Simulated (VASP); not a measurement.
# BaSr: single point with PBEsol

BaSr, a slab with vacuum:

```xyz
4
Lattice="4.2784 0.0000 0.0000 0.0000 6.9208 0.0000 0.0000 0.0000 12.0964" Properties=species:S:1:pos:R:3 pbc="T T T"
Ba    0.0000    0.0000    3.0000
Ba    2.9418    0.0000    7.0642
Sr    1.4709    3.4604    5.0321
Sr    0.1344    3.4604    9.0964
```

```
Program             : VASP 6.6.1
Task                : single point
Functional          : PBEsol
Potentials or basis : VASP PAW PBE potentials, release 64 (Ba_sv, Sr_sv)
Cutoff              : 520 eV
k mesh              : 4 × 3 × 1
Occupations         : methfessel-paxton, width 0.05 eV
Spin                : no spin polarisation
```

```yaml
Largest_force: 0.208 eV/Å
Band_gap_on_the_k_mesh: zero (bands 20 and 21 overlap by 0.08 eV)
```

Forces on the atoms (eV/Å):
```
Ba  -0.099  0.000 -0.031
Ba  -0.139  0.000 -0.066
Sr   0.108  0.000  0.177
Sr   0.130  0.000 -0.080
```

Levels at points of the mesh, in eV from the Fermi level:
| k point | band 16 | band 17 | band 18 | band 19 | band 20 | band 21 | band 22 | band 23 | band 24 | band 25 |
| --- | --- | --- | --- | --- | --- | --- | --- | --- | --- | --- |
| (0.00, 0.00, 0.00) | -13.97 | -2.90 | -1.78 | -0.88 | -0.53 | 0.16 | 0.25 | 0.52 | 0.68 | 0.81 |
| (0.50, 0.00, 0.00) | -14.11 | -0.90 | -0.69 | -0.35 | -0.16 | -0.07 | 0.17 | 0.47 | 0.64 | 0.66 |

Run time: 46 s on 1 thread of Intel(R) Xeon(R) 6975P-C (Granite Rapids) (shared host), peak memory 0.4 GiB.

Caveat: the k points lie up to 0.37 Å⁻¹ apart; the PAW data sets were made with another functional, which shifts forces and pressure a little; spin-orbit coupling is left out, which moves the levels of the heavy elements.

Checking the settings:

The output of the VASP run above holds a warning:

```
The minimum charge density times volume of the cell along the axis
of the dipole correction is larger 1E-1, which could mean that your
workfunction is not accurate as there is no field free region in
your cell. Please consider either increasing the size of your cell
along the dipole correction (vacuum dimension) or perhaps
increasing the precision of your calculation.
```

The vacuum is too thin. The density hasn't died away where the dipole correction puts its step in the potential, so the correction isn't reliable.

The run was repeated with 8 Å more vacuum around the slab, and nothing else changed.

The warning no longer appears.

|  | first run | second run |
| --- | --- | --- |
| energy per atom, σ → 0 (eV) | -1.6081 | -1.5718 |
| largest force on an atom (eV/Å) | 0.208 | 0.252 |

With the change the energy per atom rises by 0.0363 eV and the largest force rises by 0.044 eV/Å. As far as this setting goes, the second run's values are the better ones. The other settings are as before, and weren't tested.

Both runs used VASP 6.6.1, the later one in a build with local bug fixes that don't change this comparison. The second took 128 s on one core of an Intel Xeon 6975P-C, on a shared host.

The run was launched with:

```sh
cat potpaw_PBE.64/Ba_sv/POTCAR potpaw_PBE.64/Sr_sv/POTCAR > POTCAR
mpirun -np 1 vasp_std > vasp.out
```
